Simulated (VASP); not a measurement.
# Si3Ge (P1) in VASP: relaxation of cell and atoms with PBE

Aim: the relaxation of cell and atoms of Si3Ge with PBE.

All numbers are computed with VASP 6.6.1; they aren't measurements. Logs are shortened: lines on timing, memory, paths and dates and some standing lists are left out, and cuts for length are marked.

### 1 Starting point

The typed cell holds 8 atoms: a = 5.587 Å, b = 5.597 Å, c = 5.476 Å, α = 92.12°, β = 87.53°, γ = 90.25°.

The cell was built by a generator and needn't be a form met in nature.

### 2 Relaxation of cell and atoms, PBE

File INCAR:

```
ALGO = Fast ; EDIFF = 1E-5
EDIFFG = -0.03 ; ENCUT = 520
GGA = PE ; IBRION = 2
ISIF = 3 ; ISMEAR = 0
ISYM = 0 ; KPAR = 2
LASPH = T ; LCHARG = F
LREAL = Auto ; LWAVE = F
NELM = 80 ; NSW = 110
PREC = Normal ; SIGMA = 0.15
```

File KPOINTS:

```
k-points
0
Gamma
  4 4 4
```

File POSCAR:

```
Si3Ge
1.0
    3.9573773700      2.1783835500      3.2869943700
   -3.9650220400      2.3635798900      3.1653154600
    0.1565624200     -4.4621480000      3.1696759800
Si Ge
6 2
Direct
    0.6204943300      0.1012490400      0.6185354300
    0.3626769200      0.3644167900      0.8745775300
    0.8630652600      0.3732470600      0.3799176800
    0.3818110800      0.8873433100      0.3781482700
    0.1282547500      0.6143233400      0.6073299700
    0.6090187000      0.6285786700      0.1163138000
    0.8512994100      0.8884809200      0.9000346100
    0.1300743800      0.1630324600      0.1351605200
```

Potentials or basis: VASP PAW PBE potentials, release 64 (Si, Ge_d).

Launch:

```
> cat potpaw_PBE.64/Si/POTCAR potpaw_PBE.64/Ge_d/POTCAR > POTCAR
> mpirun -np 2 vasp_std > vasp.out
```

OUTCAR:

```text
EDIFF = 1E-5
   EDIFFG = -0.03
   ENCUT = 520
   GGA = PE
   IBRION = 2
   ISIF = 3
   ISMEAR = 0
   ISYM = 0
   LASPH = T
   LREAL = Auto
   NELM = 80
   NSW = 110
   PREC = Normal

 ion  position               nearest neighbor table
   1  0.620  0.101  0.619-   4 2.23   7 2.40   3 2.42   2 2.43
   2  0.363  0.364  0.875-   8 2.22   6 2.41   1 2.43   5 2.48
   3  0.863  0.373  0.380-   8 2.27   5 2.36   1 2.42   6 2.55
   4  0.382  0.887  0.378-   1 2.23   6 2.34   5 2.43   8 2.54
   5  0.128  0.614  0.607-   3 2.36   4 2.43   2 2.48   7 2.63
   6  0.609  0.629  0.116-   7 2.31   4 2.34   2 2.41   3 2.55
   7  0.851  0.888  0.900-   6 2.31   1 2.40   8 2.54   5 2.63
   8  0.130  0.163  0.135-   2 2.22   3 2.27   7 2.54   4 2.54

IMPORTANT INFORMATION: All symmetrisations will be switched off!
NOSYMM: (Re-)initialisation of all symmetry stuff for point group C_1.

----------------------------------------------------------------------------------------

                                     Primitive cell

  volume of cell :     170.9382

  direct lattice vectors                    reciprocal lattice vectors
     3.957377370  2.178383550  3.286994370     0.126454416  0.076421804  0.101337611
    -3.965022040  2.363579890  3.165315460    -0.126196644  0.070370375  0.105298043
     0.156562420 -4.462148000  3.169675980    -0.005111805 -0.149523951  0.105248083

  length of vectors
     5.586637855  5.597064555  5.475593336     0.179165629  0.178788312  0.182922665

  position of ions in fractional coordinates (direct lattice)
     0.620494330  0.101249040  0.618535430
     0.362676920  0.364416790  0.874577530
     0.863065260  0.373247060  0.379917680
     0.381811080  0.887343310  0.378148270
     0.128254750  0.614323340  0.607329970
     0.609018700  0.628578670  0.116313800
     0.851299410  0.888480920  0.900034610
     0.130074380  0.163032460  0.135160520

  ion indices of the primitive-cell ions
   primitive index   ion index
                 1           1
                 2           2
                 3           3
                 4           4
                 5           5
                 6           6
                 7           7
                 8           8

----------------------------------------------------------------------------------------

 KPOINTS: k-points

Automatic generation of k-mesh.
 Grid dimensions read from file:
 generate k-points for:    4    4    4

 Generating k-lattice:

  Cartesian coordinates                     Fractional coordinates (reciprocal lattice)
     0.031613604  0.019105451  0.025334403     0.250000000  0.000000000 -0.000000000
    -0.031549161  0.017592594  0.026324511     0.000000000  0.250000000 -0.000000000
    -0.001277951 -0.037380988  0.026312021     0.000000000 -0.000000000  0.250000000

  Length of vectors
     0.044791407  0.044697078  0.045730666

  Shift w.r.t. Gamma in fractional coordinates (k-lattice)
     0.000000000  0.000000000  0.000000000

 Subroutine IBZKPT returns following result:
 ===========================================

 Found     36 irreducible k-points:

 Following reciprocal coordinates:
            Coordinates               Weight
  0.000000  0.000000  0.000000      1.000000
  0.250000  0.000000  0.000000      2.000000
  0.500000  0.000000  0.000000      1.000000
  0.000000  0.250000 -0.000000      2.000000
  0.250000  0.250000 -0.000000      2.000000
  0.500000  0.250000 -0.000000      2.000000
[... 16 lines left out ...]
  0.000000 -0.250000  0.250000      2.000000
  0.250000 -0.250000  0.250000      2.000000
 [... further k-points ...]
   k-points           NKPTS =     36   k-points in BZ     NKDIM =     36   number of bands    NBANDS=     31
   number of dos      NEDOS =    301   number of ions     NIONS =      8
   total plane-waves  NPLWV =  32768
   dimension x,y,z NGX =    32 NGY =   32 NGZ =   32
   dimension x,y,z NGXF=    64 NGYF=   64 NGZF=   64
   ions per type =               6   2
   NGX,Y,Z   is equivalent  to a cutoff of   9.52,  9.50,  9.72 a.u.
   NGXF,Y,Z  is equivalent  to a cutoff of  19.04, 19.01, 19.43 a.u.
 SYSTEM =  unknown system
   PREC   = normal    normal or accurate (medium, high low for compatibility)
   ISTART =      0    job   : 0-new  1-cont  2-samecut
   ICHARG =      2    charge: 1-file 2-atom 10-const
   ISPIN  =      1    spin polarized calculation?
   LNONCOLLINEAR =      F non collinear calculations
   LSORBIT =      F    spin-orbit coupling
   LASPH  =      T    aspherical Exc in radial PAW
   ENCUT  =  520.0 eV  38.22 Ry    6.18 a.u.  10.39 10.41 10.18*2*pi/ulx,y,z
   NELM   =     80;   NELMIN=  2; NELMDL= -5     # of ELM steps
   EDIFF  = 0.1E-04   stopping-criterion for ELM
   LREAL  =      T    real-space projection
   EDIFFG = -.3E-01   stopping-criterion for IOM
   NSW    =    110    number of steps for IOM
   IBRION =      2    ionic relax: 0-MD 1-quasi-New 2-CG
   NFREE  =      1    steps in history (QN), initial steepest desc. (CG)
   ISIF   =      3    stress and relaxation
   ISYM   =      0    0-nonsym 1-usesym 2-fastsym
   POTIM  = 0.5000    time-step for ionic-motion
   TEBEG  =    0.0;   TEEND  =   0.0 temperature during run
   PSTRESS=    0.0 pullay stress
   NELECT =      52.0000    total number of electrons
   NUPDOWN=      -1.0000    fix difference up-down
   EMIN   =  10.00;   EMAX   =-10.00  energy-range for DOS
   EFERMI =   0.00;   METHOD = LEGACY
   ISMEAR =     0;   SIGMA  =   0.15  broadening in eV -4-tet -1-fermi 0-gaus
   EFERMI_NEDOS =   21; number of points for ismear=-14 and -15
   IALGO  =     68    algorithm
   IMIX   =      4    mixing-type and parameters
     AMIX     =   0.40;   BMIX     =  1.00
     AMIX_MAG =   1.60;   BMIX_MAG =  1.00
  volume/ion in A,a.u.               =      21.37       144.19
  Fermi-wavevector in a.u.,A,eV,Ry     =   1.101023  2.080631 16.493674  1.212251
  Thomas-Fermi vector in A             =   2.237443
   LORBIT       =      0    0 simple, 1 ext, 2 COOP (PROOUT), +10 PAW based schemes
   GGA     = PE    functional components
   LHFCALC =     F    Hartree Fock is set to
   AEXX    =    0.0000 exact exchange contribution
   IVDW    =     0    specifies the selected vdW correction
   LEPSILON=     F    determine dielectric tensor
   LRPA    =     F    only Hartree local field effects (RPA)
 conjugate gradient relaxation of ions
 non-spin polarized calculation
 RMM-DIIS sequential band-by-band and
 Gauss-broadening in eV      SIGMA  =   0.15
  energy-cutoff  :      520.00
  volume of cell :      170.94
 maximum number of plane-waves:      4620
   NGX = 21   NGY = 21   NGZ = 21

--------------------------------------- Ionic step        1  -------------------------------------------

 number of electron      51.9999971 magnetization

 Free energy of the ion-electron system (eV)
  ---------------------------------------------------
  entropy T*S    EENTRO =        -0.00219790
  ext. energy  EPLUGINS =         0.00000000
  ---------------------------------------------------
  free energy    TOTEN  =       -40.44942991 eV

  energy without entropy =      -40.44723201  energy(sigma->0) =      -40.44833096

------------------------ aborting loop because EDIFF is reached ----------------------------------------

  FORCE on cell =-STRESS in cart. coord.  units (eV):
  Direction    XX          YY          ZZ          XY          YZ          ZX
  --------------------------------------------------------------------------------------
  -------------------------------------------------------------------------------------
  Total       -3.0145509      3.9535207      1.0185393      4.1177899      0.6624682     -2.0400604
  in kB      -28.2549221     37.0557415      9.5466124     38.5954112      6.2092129    -19.1211722
  external PRESSURE =       6.1158106 kB  Pullay stress =       0.0000000 kB
[... 107 lines left out ...]
  FREE ENERGIE OF THE ION-ELECTRON SYSTEM (eV)
  ---------------------------------------------------
  free  energy   TOTEN  =       -41.2488078089 eV

  energy  without entropy=      -41.2460366706  energy(sigma->0) =      -41.24742224

[... ionic steps 4 to 15 ...]

--------------------------------------- Ionic step       16  -------------------------------------------

 number of electron      51.9999988 magnetization

------------------------ aborting loop because EDIFF is reached ----------------------------------------

  FORCE on cell =-STRESS in cart. coord.  units (eV):
  Direction    XX          YY          ZZ          XY          YZ          ZX
  --------------------------------------------------------------------------------------
  -------------------------------------------------------------------------------------
  Total       -0.0777436     -0.1017416      0.0194083     -0.1122864      0.0412036      0.1133841
  in kB       -0.7342288     -0.9608710      0.1832966     -1.0604585      0.3891359      1.0708253
  external PRESSURE =      -0.5039344 kB  Pullay stress =       0.0000000 kB
[... 69 lines left out ...]
  energy  without entropy=      -41.4619513725  energy(sigma->0) =      -41.46224162

--------------------------------------- Ionic step       18  -------------------------------------------

 number of electron      51.9999991 magnetization

 Free energy of the ion-electron system (eV)
  ---------------------------------------------------
  entropy T*S    EENTRO =        -0.00058330
  ext. energy  EPLUGINS =         0.00000000
  ---------------------------------------------------
  free energy    TOTEN  =       -41.46284767 eV

  energy without entropy =      -41.46226437  energy(sigma->0) =      -41.46255602

 E-fermi :   5.5788     XC(G=0):  -9.4514

 val. band max:        5.3475209156   @ k =   0.0000   0.0000   0.0000
 cond. band min:       5.7846139103   @ k =   0.0000   0.0000   0.0000
 fundamental gap:      0.4370929947
 Fermi energy:         5.5787604891

 k-point     1 :       0.0000    0.0000    0.0000
  band No.  band energies     occupation
      1     -18.9763      2.00000
      2     -18.8924      2.00000
      3     -18.8922      2.00000
      4     -18.8530      2.00000
      5     -18.8527      2.00000
      6     -18.8373      2.00000
[... 805 lines left out ...]
     30       6.9925      0.00000
     31       8.8527      0.00000

 [... further k-points ...]
[... 5 lines left out ...]
  --------------------------------------------------------------------------------------
  -------------------------------------------------------------------------------------
  Total       -0.1262345     -0.1079598     -0.1178594      0.0146419      0.0140838      0.0078815
  in kB       -1.1929761     -1.0202713     -1.1138277      0.1383729      0.1330990      0.0744838
  external PRESSURE =      -1.1090250 kB  Pullay stress =       0.0000000 kB
[... 23 lines left out ...]
  FREE ENERGIE OF THE ION-ELECTRON SYSTEM (eV)
  ---------------------------------------------------
  free  energy   TOTEN  =       -41.4628476691 eV

  energy  without entropy=      -41.4622643713  energy(sigma->0) =      -41.46255602

 reached required accuracy - stopping structural energy minimisation
```

Wall time 2.6 min (2 MPI ranks of Intel Xeon 6975P-C (Granite Rapids), shared host); peak memory 0.26 GiB.

Results:

```yaml
Free_energy: -41.4628 eV
Relaxed_volume: 21.19 Å³/atom
Relaxed_cell: a = 5.534 Å, b = 5.535 Å, c = 5.534 Å, α = 90.03°, β = 90.02°, γ = 90.03°
Space_group_after_relaxing_to_0.05_Å: R-3m (No. 166)
Energy_gained_by_relaxing: 126.7 meV/atom
Ionic_steps: 18
Pressure_after_relaxing: -0.1 GPa
Largest_force_after_relaxing: 0.026 eV/Å
Band_gap_on_the_k_mesh: 0.44 eV, direct
```

Forces on the atoms (eV/Å):
```
Si   0.016 -0.010  0.003
Si  -0.024  0.002  0.004
Si   0.014  0.018  0.012
Si  -0.002 -0.004  0.003
Si   0.005  0.005 -0.002
Si  -0.010 -0.004  0.000
Ge  -0.007 -0.004 -0.004
Ge   0.007 -0.004 -0.015
```

Step by step:
| step | energy change (eV) | largest force (eV/Å) | pressure (GPa) | volume (Å³) |
| --- | --- | --- | --- | --- |
| 1 | 0.0000 | 2.7822 | 0.61 | 170.94 |
| 2 | -0.7639 | 1.3250 | -1.41 | 172.75 |
| 3 | -0.7994 | 1.3403 | -1.43 | 172.45 |
| 4 | -0.9657 | 0.4434 | 0.35 | 168.14 |
| 5 | -0.9657 | 0.4393 | 0.47 | 168.17 |
| 6 | -0.9872 | 0.2081 | -0.08 | 169.18 |
| 7 | -0.9882 | 0.2141 | -0.22 | 169.45 |
| 8 | -0.9944 | 0.1711 | 0.00 | 168.95 |
| 9 | -0.9960 | 0.2645 | 0.43 | 168.18 |
| 10 | -0.9966 | 0.2381 | 0.25 | 168.43 |
| 11 | -1.0013 | 0.1530 | 0.30 | 168.63 |
| 12 | -1.0052 | 0.1358 | 0.39 | 168.89 |
| 13 | -1.0045 | 0.2805 | 0.42 | 169.43 |
| 14 | -1.0063 | 0.1982 | 0.01 | 169.15 |
| 15 | -1.0100 | 0.1528 | 0.05 | 169.38 |
| 16 | -1.0117 | 0.1116 | -0.05 | 169.65 |
| 17 | -1.0131 | 0.0494 | -0.17 | 169.57 |
| 18 | -1.0134 | 0.0260 | -0.11 | 169.53 |

Final structure:
```
Si Ge
1.0
     3.91501    2.25910    3.19358
    -3.91492    2.26138    3.19378
    -0.00004   -4.51903    3.19423
Si Ge
6 2
Cartesian
  1.8980 -1.1347 4.3713
  -0.0389 -2.2413 5.1908
  1.8981 1.0983 5.1836
  -1.9675 1.1004 5.1882
  -1.9741 -1.1312 4.3677
  -0.0350 2.2203 4.3733
  -0.0358 -0.0131 8.3518
  -0.0342 -0.0119 1.2275
```

Checking the settings:

There is a warning in the output of the VASP run above:

```
You have a (more or less) 'small supercell' and for smaller cells
it is recommended to use the reciprocal-space projection scheme!
The real-space optimization is not efficient for small cells and it
is also less accurate ...
Therefore, set LREAL=.FALSE. in the INCAR file.
```

LREAL = Auto evaluates the projectors on a real-space grid. That approximation is meant to save time in large cells, and LREAL = .FALSE. avoids its error.

So the calculation was run again with this line in the INCAR, all else as before:

```
LREAL = .FALSE.
```

The warning no longer appears.

|  | first run | second run |
| --- | --- | --- |
| energy per atom, σ → 0 (eV) | -5.1828 | -5.1827 |
| relaxed volume per atom (Å³) | 21.19 | 21.15 |
| relaxed length of the first cell vector (Å) | 5.534 | 5.531 |
| relaxed length of the second cell vector (Å) | 5.535 | 5.531 |
| relaxed length of the third cell vector (Å) | 5.534 | 5.530 |
| gap on the k mesh (eV) | 0.44 | 0.44 |

Here the values hardly move, which could only be known by checking.

Both runs used VASP 6.6.1, the later one in a build with local bug fixes. The second took 8.7 min on one core of an Intel Xeon 6975P-C, on a shared host.
